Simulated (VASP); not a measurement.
# Si2GeC3 (P4/mmm) in VASP: notebook, part 2 of 2

VASP 6.6.1.

## 4. Single point, PBE

This run uses another cell than the first one, of 11.57 Å³/atom, 0.995 times its volume.

File INCAR:

```
SYSTEM = Si2GeC3
ALGO = Normal
EDIFF = 1E-6
ENCUT = 520
GGA = PE
ISIF = 2
ISMEAR = 0
LASPH = .True.
LCHARG = .True.
LELF = .True.
LREAL = .False.
LVHAR = .True.
LWAVE = .False.
NBANDS = 26
NELM = 80
PREC = Accurate
SIGMA = 0.1
```

File KPOINTS:

```
k-points
0
Gamma
  14 14 4
  0 0 0
```

File POSCAR:

```
Si2GeC3
1.0
    2.8079193285      0.0000000000      0.0000000000
    0.0000000000      2.8079193285      0.0000000000
    0.0000000000      0.0000000000      8.8041883051
Si Ge C
2 1 3
Direct
    0.0000000000      0.0000000000      0.2791010702
    0.0000000000      0.0000000000      0.7208989298
    0.0000000000      0.0000000000      0.0000000000
    0.5000000000      0.5000000000      0.3434921004
    0.5000000000      0.5000000000      0.5000000000
    0.5000000000      0.5000000000      0.6565078996
```

Potentials or basis: VASP PAW PBE potentials, release 64 (Si, Ge_d, C).

The run is started by

```console
cat potpaw_PBE.64/Si/POTCAR potpaw_PBE.64/Ge_d/POTCAR potpaw_PBE.64/C/POTCAR > POTCAR
mpirun -np 1 vasp_std > vasp.out
```

OUTCAR:

```text
SYSTEM = Si2GeC3
   EDIFF = 1E-6
   ENCUT = 520
   GGA = PE
   ISIF = 2
   ISMEAR = 0
   LASPH = .True.
   LREAL = .False.
   NELM = 80
   PREC = Accurate

 ion  position               nearest neighbor table
   1  0.000  0.000  0.279-   4 2.06   4 2.06   4 2.06   4 2.06   3 2.46
   2  0.000  0.000  0.721-   6 2.06   6 2.06   6 2.06   6 2.06   3 2.46
   3  0.000  0.000  0.000-   1 2.46   2 2.46
   4  0.500  0.500  0.343-   5 1.38   1 2.06   1 2.06   1 2.06   1 2.06
   5  0.500  0.500  0.500-   4 1.38   6 1.38
   6  0.500  0.500  0.657-   5 1.38   2 2.06   2 2.06   2 2.06   2 2.06

  LATTYP: Found a simple tetragonal cell.
 ALAT       =     2.8079193285
 C/A-ratio  =     3.1354847754

  Lattice vectors:

 A1 = (   2.8079193285,   0.0000000000,   0.0000000000)
 A2 = (   0.0000000000,   2.8079193285,   0.0000000000)
 A3 = (   0.0000000000,   0.0000000000,   8.8041883051)

Analysis of symmetry for initial positions (statically):
=====================================================================
 Subroutine PRICEL returns:
 Original cell was already a primitive cell.

 Routine SETGRP: Setting up the symmetry group for a
 simple tetragonal supercell.

 Subroutine GETGRP returns: Found 16 space group operations
 (whereof 16 operations were pure point group operations)
 out of a pool of 16 trial point group operations.

The static configuration has the point symmetry D_4h.

Analysis of symmetry for dynamics (positions and initial velocities):
=====================================================================
 Subroutine PRICEL returns:
 Original cell was already a primitive cell.

 Routine SETGRP: Setting up the symmetry group for a
 simple tetragonal supercell.

 Subroutine GETGRP returns: Found 16 space group operations
 (whereof 16 operations were pure point group operations)
 out of a pool of 16 trial point group operations.

The dynamic configuration has the point symmetry D_4h.

 Subroutine INISYM returns: Found 16 space group operations
 (whereof 16 operations are pure point group operations),
 and found     1 'primitive' translations

----------------------------------------------------------------------------------------

                                     Primitive cell

  volume of cell :      69.4158

  direct lattice vectors                    reciprocal lattice vectors
     2.807919329  0.000000000  0.000000000     0.356135588  0.000000000  0.000000000
     0.000000000  2.807919329  0.000000000     0.000000000  0.356135588  0.000000000
     0.000000000  0.000000000  8.804188305     0.000000000  0.000000000  0.113582305

  length of vectors
     2.807919329  2.807919329  8.804188305     0.356135588  0.356135588  0.113582305

  position of ions in fractional coordinates (direct lattice)
     0.000000000  0.000000000  0.279101070
     0.000000000  0.000000000  0.720898930
     0.000000000  0.000000000  0.000000000
     0.500000000  0.500000000  0.343492100
     0.500000000  0.500000000  0.500000000
     0.500000000  0.500000000  0.656507900

  ion indices of the primitive-cell ions
   primitive index   ion index
                 1           1
[... 31 lines left out ...]

 Following reciprocal coordinates:
            Coordinates               Weight
  0.000000  0.000000  0.000000      1.000000
  0.071429  0.000000  0.000000      4.000000
  0.142857  0.000000  0.000000      4.000000
  0.214286  0.000000  0.000000      4.000000
  0.285714  0.000000  0.000000      4.000000
  0.357143  0.000000  0.000000      4.000000
[... 16 lines left out ...]
  0.285714  0.214286  0.000000      8.000000
  0.357143  0.214286  0.000000      8.000000
 [... further k-points ...]
   k-points           NKPTS =    108   k-points in BZ     NKDIM =    108   number of bands    NBANDS=     26
   number of dos      NEDOS =    301   number of ions     NIONS =      6
   total plane-waves  NPLWV =  40320
   dimension x,y,z NGX =    24 NGY =   24 NGZ =   70
   dimension x,y,z NGXF=    48 NGYF=   48 NGZF=  140
   ions per type =               2   1   3
   NGX,Y,Z   is equivalent  to a cutoff of  14.21, 14.21, 13.22 a.u.
   NGXF,Y,Z  is equivalent  to a cutoff of  28.42, 28.42, 26.44 a.u.
 SYSTEM =  Si2GeC3
   PREC   = accura    normal or accurate (medium, high low for compatibility)
   ISTART =      0    job   : 0-new  1-cont  2-samecut
   ICHARG =      2    charge: 1-file 2-atom 10-const
   ISPIN  =      1    spin polarized calculation?
   LNONCOLLINEAR =      F non collinear calculations
   LSORBIT =      F    spin-orbit coupling
   LASPH  =      T    aspherical Exc in radial PAW
   ENCUT  =  520.0 eV  38.22 Ry    6.18 a.u.   5.22  5.22 16.37*2*pi/ulx,y,z
   NELM   =     80;   NELMIN=  2; NELMDL= -5     # of ELM steps
   EDIFF  = 0.1E-05   stopping-criterion for ELM
   LREAL  =      F    real-space projection
   EDIFFG = 0.1E-04   stopping-criterion for IOM
   NSW    =      0    number of steps for IOM
   IBRION =     -1    ionic relax: 0-MD 1-quasi-New 2-CG
   NFREE  =      0    steps in history (QN), initial steepest desc. (CG)
   ISIF   =      2    stress and relaxation
   ISYM   =      2    0-nonsym 1-usesym 2-fastsym
   POTIM  = 0.5000    time-step for ionic-motion
   TEBEG  =    0.0;   TEEND  =   0.0 temperature during run
   PSTRESS=    0.0 pullay stress
   NELECT =      34.0000    total number of electrons
   NUPDOWN=      -1.0000    fix difference up-down
   EMIN   =  10.00;   EMAX   =-10.00  energy-range for DOS
   EFERMI =   0.00;   METHOD = LEGACY
   ISMEAR =     0;   SIGMA  =   0.10  broadening in eV -4-tet -1-fermi 0-gaus
   EFERMI_NEDOS =   21; number of points for ismear=-14 and -15
   IALGO  =     38    algorithm
   IMIX   =      4    mixing-type and parameters
     AMIX     =   0.40;   BMIX     =  1.00
     AMIX_MAG =   1.60;   BMIX_MAG =  1.00
  volume/ion in A,a.u.               =      11.57        78.07
  Fermi-wavevector in a.u.,A,eV,Ry     =   1.290471  2.438637 22.657995  1.665316
  Thomas-Fermi vector in A             =   2.422301
   LORBIT       =      0    0 simple, 1 ext, 2 COOP (PROOUT), +10 PAW based schemes
   GGA     = PE    functional components
   LHFCALC =     F    Hartree Fock is set to
   AEXX    =    0.0000 exact exchange contribution
   IVDW    =     0    specifies the selected vdW correction
   LEPSILON=     F    determine dielectric tensor
   LRPA    =     F    only Hartree local field effects (RPA)
 non-spin polarized calculation
 Gauss-broadening in eV      SIGMA  =   0.10
  energy-cutoff  :      520.00
  volume of cell :       69.42
 maximum number of plane-waves:      1904
 NGX is ok and might be reduce to    24
   NGX = 11   NGY = 11   NGZ = 33

 number of electron      33.9999993 magnetization

 Free energy of the ion-electron system (eV)
  ---------------------------------------------------
  ext. energy  EPLUGINS =         0.00000000
  ---------------------------------------------------
  free energy    TOTEN  =       -38.17578815 eV

  energy without entropy =      -38.16709021  energy(sigma->0) =      -38.17143918

 E-fermi :   8.3388     XC(G=0): -11.3262

 val. band max:        8.3314705092   @ k =   0.5000   0.4286   0.0000
 cond. band min:       8.3413288150   @ k =   0.3571   0.3571   0.2500
 fundamental gap:      0.0098583059
 Fermi energy:         8.3388290320

 k-point     1 :       0.0000    0.0000    0.0000
  band No.  band energies     occupation
      1     -16.3958      2.00000
      2     -16.2873      2.00000
      3     -16.2194      2.00000
      4     -16.1973      2.00000
      5     -16.1973      2.00000
      6      -9.9988      2.00000
[... 685 lines left out ...]
     25      15.6350      0.00000
     26      16.0937      0.00000

 [... further k-points ...]

------------------------ aborting loop because EDIFF is reached ----------------------------------------

  FORCE on cell =-STRESS in cart. coord.  units (eV):
  Direction    XX          YY          ZZ          XY          YZ          ZX
  --------------------------------------------------------------------------------------
  -------------------------------------------------------------------------------------
  Total        0.0110315      0.0110315      0.0867057      0.0000000      0.0000000     -0.0000000
  in kB        0.2546158      0.2546158      2.0012420      0.0000000      0.0000000     -0.0000000
  external PRESSURE =       0.8368245 kB  Pullay stress =       0.0000000 kB

 VOLUME and BASIS-vectors are now :
 -----------------------------------------------------------------------------
  energy-cutoff  :      520.00
  volume of cell :       69.42
      direct lattice vectors                 reciprocal lattice vectors
     2.807919329  0.000000000  0.000000000     0.356135588  0.000000000  0.000000000
     0.000000000  2.807919329  0.000000000     0.000000000  0.356135588  0.000000000
     0.000000000  0.000000000  8.804188305     0.000000000  0.000000000  0.113582305

 POSITION                                       TOTAL-FORCE (eV/Angst)
 -----------------------------------------------------------------------------------
      0.00000      0.00000      2.45726        -0.000000     -0.000000     -0.011643
      0.00000      0.00000      6.34693         0.000000      0.000000      0.011643
      0.00000      0.00000      0.00000         0.000000      0.000000      0.000000
      1.40396      1.40396      3.02417         0.000000     -0.000000     -0.032437
      1.40396      1.40396      4.40209         0.000000      0.000000      0.000000
      1.40396      1.40396      5.78002         0.000000     -0.000000      0.032437
 -----------------------------------------------------------------------------------
    total drift:                                0.000000      0.000000      0.000000

  FREE ENERGIE OF THE ION-ELECTRON SYSTEM (eV)
  ---------------------------------------------------
  free  energy   TOTEN  =       -38.1757881534 eV

  energy  without entropy=      -38.1670902127  energy(sigma->0) =      -38.17143918
```

Wall time 2.7 min (1 thread of Intel Xeon 6975P-C, shared host); peak memory 0.31 GiB.

What came out:

```
Free energy            : -38.1758 eV
Pressure               : 0.1 GPa
Largest force          : 0.032 eV/Å
Band gap on the k mesh : zero (band 17 reaches 10.19 eV, above the bottom of band 18 at 5.76 eV)
```

Forces in eV/Å, atoms in the order of the input:
```
Si   0.000  0.000 -0.012
Si   0.000  0.000  0.012
Ge   0.000  0.000  0.000
C    0.000  0.000 -0.032
C    0.000  0.000  0.000
C    0.000  0.000  0.032
```

Stress tensor (GPa, compression positive):
```
0.03 0.00 0.00
0.00 0.03 0.00
0.00 0.00 0.20
```

## 5. Relaxation of cell and atoms, PBE

File INCAR:

```
SYSTEM = Si2GeC3
ALGO     = Normal         ! electronic algorithm
EDIFF    = 1E-6           ! SCF threshold, eV
EDIFFG   = -0.01          ! ionic threshold
ENCUT    = 600            ! plane-wave cutoff, eV
GGA      = PE             ! functional
IBRION   = 2              ! ionic algorithm
ISIF     = 3              ! what is computed and relaxed
ISMEAR   = 0              ! smearing method
LASPH    = .TRUE.         ! aspherical terms in the spheres
LCHARG   = .FALSE.        ! write CHGCAR
LREAL    = .FALSE.        ! projectors in reciprocal space
LWAVE    = .FALSE.        ! write WAVECAR
NELM     = 100            ! most SCF steps
NSW      = 100            ! ionic steps
PREC     = Accurate       ! precision mode
SIGMA    = 0.1            ! smearing width, eV
```

File KPOINTS:

```
k-points
0
G
  14 14 4
  0 0 0
```

File POSCAR:

```
Si2GeC3
1.0
    2.8066959965      0.0000000000      0.0000000000
    0.0000000000      2.8066959965      0.0000000000
    0.0000000000      0.0000000000      8.8561930760
Si Ge C
2 1 3
Direct
    0.0000000000      0.0000000000      0.2785917810
    0.0000000000      0.0000000000      0.7214082190
    0.0000000000      0.0000000000      0.0000000000
    0.5000000000      0.5000000000      0.3444107596
    0.5000000000      0.5000000000      0.5000000000
    0.5000000000      0.5000000000      0.6555892404
```

Potentials or basis: VASP PAW PBE potentials, release 64 (Si, Ge_d, C).

The run is started by

```console
cat potpaw_PBE.64/Si/POTCAR potpaw_PBE.64/Ge_d/POTCAR potpaw_PBE.64/C/POTCAR > POTCAR
mpirun -np 1 vasp_std > vasp.out
```

OUTCAR:

```text
SYSTEM = Si2GeC3
   EDIFF = 1E-6
   EDIFFG = -0.01
   ENCUT = 600
   GGA = PE
   IBRION = 2
   ISIF = 3
   ISMEAR = 0
   LASPH = .TRUE.
   LREAL = .FALSE.
   NELM = 100
   NSW = 100
   PREC = Accurate

 ion  position               nearest neighbor table
   1  0.000  0.000  0.279-   4 2.07   4 2.07   4 2.07   4 2.07   3 2.47
   2  0.000  0.000  0.721-   6 2.07   6 2.07   6 2.07   6 2.07   3 2.47
   3  0.000  0.000  0.000-   1 2.47   2 2.47
   4  0.500  0.500  0.344-   5 1.38   1 2.07   1 2.07   1 2.07   1 2.07
   5  0.500  0.500  0.500-   4 1.38   6 1.38
   6  0.500  0.500  0.656-   5 1.38   2 2.07   2 2.07   2 2.07   2 2.07

  LATTYP: Found a simple tetragonal cell.
 ALAT       =     2.8066959965
 C/A-ratio  =     3.1553802361

  Lattice vectors:

 A1 = (   2.8066959965,   0.0000000000,   0.0000000000)
[... 433 lines left out ...]
  free energy    TOTEN  =       -38.18076838 eV

  energy without entropy =      -38.17211003  energy(sigma->0) =      -38.17643920

 E-fermi :   8.3550     XC(G=0): -11.3327

 val. band max:        8.3490086222   @ k =   0.5000   0.4286   0.0000
 cond. band min:       8.3591320069   @ k =   0.3571   0.3571   0.2500
 fundamental gap:      0.0101233846
 Fermi energy:         8.3549797528

 k-point     1 :       0.0000    0.0000    0.0000
  band No.  band energies     occupation
      1     -16.3808      2.00000
      2     -16.2721      2.00000
      3     -16.2036      2.00000
      4     -16.1816      2.00000
      5     -16.1816      2.00000
      6      -9.9890      2.00000
[... 565 lines left out ...]
     20      10.8060      0.00000
     21      11.2939      0.00000

 [... further k-points ...]

------------------------ aborting loop because EDIFF is reached ----------------------------------------

  FORCE on cell =-STRESS in cart. coord.  units (eV):
  Direction    XX          YY          ZZ          XY          YZ          ZX
  --------------------------------------------------------------------------------------
  -------------------------------------------------------------------------------------
  Total        0.0388386      0.0388386     -0.0234892      0.0000000      0.0000000     -0.0000000
  in kB        0.8976306      0.8976306     -0.5428782      0.0000000      0.0000000     -0.0000000
  external PRESSURE =       0.4174610 kB  Pullay stress =       0.0000000 kB
[... 21 lines left out ...]
  FREE ENERGIE OF THE ION-ELECTRON SYSTEM (eV)
  ---------------------------------------------------
  free  energy   TOTEN  =       -38.1807683819 eV

  energy  without entropy=      -38.1721100259  energy(sigma->0) =      -38.17643920

 reached required accuracy - stopping structural energy minimisation
```

CONTCAR:

```text
Si2GeC3
   1.00000000000000
     2.8065739296320262    0.0000000000000000   -0.0000000000000000
     0.0000000000000000    2.8065739296320262   -0.0000000000000000
    -0.0000000000000000   -0.0000000000000000    8.8008242537039774
  Si              Ge              C
     2     1     3
Direct
     0.0000000000000000    0.0000000000000000    0.2790578148275937
     0.0000000000000000    0.0000000000000000    0.7209421851724063
     0.0000000000000000    0.0000000000000000    1.0000000000000000
     0.5000000000000000    0.5000000000000000    0.3433314650202690
     0.5000000000000000    0.5000000000000000    0.5000000000000000
     0.5000000000000000    0.5000000000000000    0.6566685349797311

  0.00000000E+00  0.00000000E+00  0.00000000E+00
  0.00000000E+00  0.00000000E+00  0.00000000E+00
  0.00000000E+00  0.00000000E+00  0.00000000E+00
  0.00000000E+00  0.00000000E+00  0.00000000E+00
  0.00000000E+00  0.00000000E+00  0.00000000E+00
  0.00000000E+00  0.00000000E+00  0.00000000E+00
```

Wall time 8.7 min (1 thread of Intel Xeon 6975P-C, shared host); peak memory 0.34 GiB.

What came out:

```yaml
Free_energy: -38.1808 eV
Relaxed_volume: 11.55 Å³/atom
Relaxed_cell: a = 2.807 Å, b = 2.807 Å, c = 8.801 Å, α = 90.00°, β = 90.00°, γ = 90.00°
Space_group_after_relaxing_to_0.05_Å: P4/mmm (No. 123)
Energy_gained_by_relaxing: 0.6 meV/atom
Ionic_steps: 7
Pressure_after_relaxing: 0.0 GPa
Largest_force_after_relaxing: 0.010 eV/Å
```

Forces in eV/Å, atoms in the order of the input:
```
Si   0.000  0.000 -0.010
Si   0.000  0.000  0.010
Ge   0.000  0.000  0.000
C    0.000  0.000 -0.001
C    0.000  0.000  0.000
C    0.000  0.000  0.001
```

The path:
| step | energy change (eV) | largest force (eV/Å) | pressure (GPa) | volume (Å³) |
| --- | --- | --- | --- | --- |
| 1 | 0.0000 | 0.0957 | -0.50 | 69.77 |
| 2 | -0.0017 | 0.2490 | 0.44 | 69.40 |
| 3 | -0.0021 | 0.1900 | 0.17 | 69.51 |
| 4 | -0.0031 | 0.0596 | -0.21 | 69.41 |
| 5 | -0.0033 | 0.0288 | -0.11 | 69.43 |
| 6 | -0.0034 | 0.0177 | -0.02 | 69.37 |
| 7 | -0.0034 | 0.0098 | 0.04 | 69.32 |

Final structure:
```xyz
6
Lattice="2.8066 0.0000 0.0000 0.0000 2.8066 0.0000 0.0000 0.0000 8.8008" Properties=species:S:1:pos:R:3 pbc="T T T"
Si    0.0000    0.0000    2.4559
Si    0.0000    0.0000    6.3449
Ge    0.0000    0.0000    8.8008
C     1.4033    1.4033    3.0216
C     1.4033    1.4033    4.4004
C     1.4033    1.4033    5.7792
```

Caveat: the bands computed are all filled at some k points, so no gap is given.

## 6. Summary

| task | cell | k mesh | cutoff (eV) | gap on the mesh (eV) | pressure (GPa) | relaxed volume (Å³/atom) | largest force (eV/Å) |
| --- | --- | --- | --- | --- | --- | --- | --- |
| single point | a = 2.807, b = 2.807, c = 8.856 Å, 6 atoms | 6 × 6 × 2 | 520 | none | -0.1 | - | 0.03 |
| relaxation of cell and atoms | relaxed from a = 3.025, b = 3.025, c = 9.045 Å, 6 atoms | 6 × 6 × 2 | 600 | - | 0.0 | 11.58 | 0.02 |
| single point | a = 2.808, b = 2.808, c = 8.804 Å, 6 atoms | 14 × 14 × 4 | 520 | none | 0.1 | - | 0.03 |
| relaxation of cell and atoms | relaxed from a = 2.807, b = 2.807, c = 8.856 Å, 6 atoms | 14 × 14 × 4 | 600 | - | 0.0 | 11.55 | 0.01 |

Alike in all rows: level PBE; potentials or basis VASP PAW PBE potentials, release 64 (Si, Ge_d, C); no spin polarisation; smearing gaussian 0.1 eV.

Caveats: some runs use coarse meshes; the bands computed are all filled at some k points, so no gap is given (some runs); the volume moved by over 15 % at a fixed basis, so the end points are rough (some runs).

Total energies depend on the potentials used, so only differences within one code and one set of settings carry meaning.

The «fundamental gap» in VASP's log is the distance between the sampled levels on either side of the Fermi energy, which even a metal has on a finite mesh.

Refining the calculation:

The output of one of the VASP runs behind these results (Si2GeC3, PBE, 14×14×4 mesh) holds a warning:

```
Your highest band is occupied at some k-points! Unless you are
performing a calculation for an insulator or semiconductor, without
unoccupied bands, you have included TOO FEW BANDS!! Please increase
the parameter NBANDS in file INCAR to ensure that the highest band
is unoccupied at all k-points. It is always recommended to include
a few unoccupied bands to accelerate the convergence of
molecular-dynamics runs (even for insulators or semiconductors),
since the presence of unoccupied bands improves wavefunction
prediction and helps to suppress 'band-crossings'.
```

With 21 bands the highest one wasn't always empty. A run without an empty band can't tell whether further states should be occupied, and if they should, its results are off.

The run was repeated with this line in the INCAR, all else as before:

```
NBANDS = 30
```

The warning no longer appears.

|  | first run | second run |
| --- | --- | --- |
| energy per atom, σ → 0 (eV) | -6.3627 | -6.3627 |
| relaxed volume per atom (Å³) | 11.55 | 11.55 |
| relaxed length of the first cell vector (Å) | 2.807 | 2.806 |
| relaxed length of the third cell vector (Å) | 8.801 | 8.801 |

Here the values hardly move, which could only be known by checking.

Both runs used VASP 6.6.1, the later one in a build with local bug fixes. The second took 6.3 min on one core of an Intel Xeon 6975P-C, on a shared host.
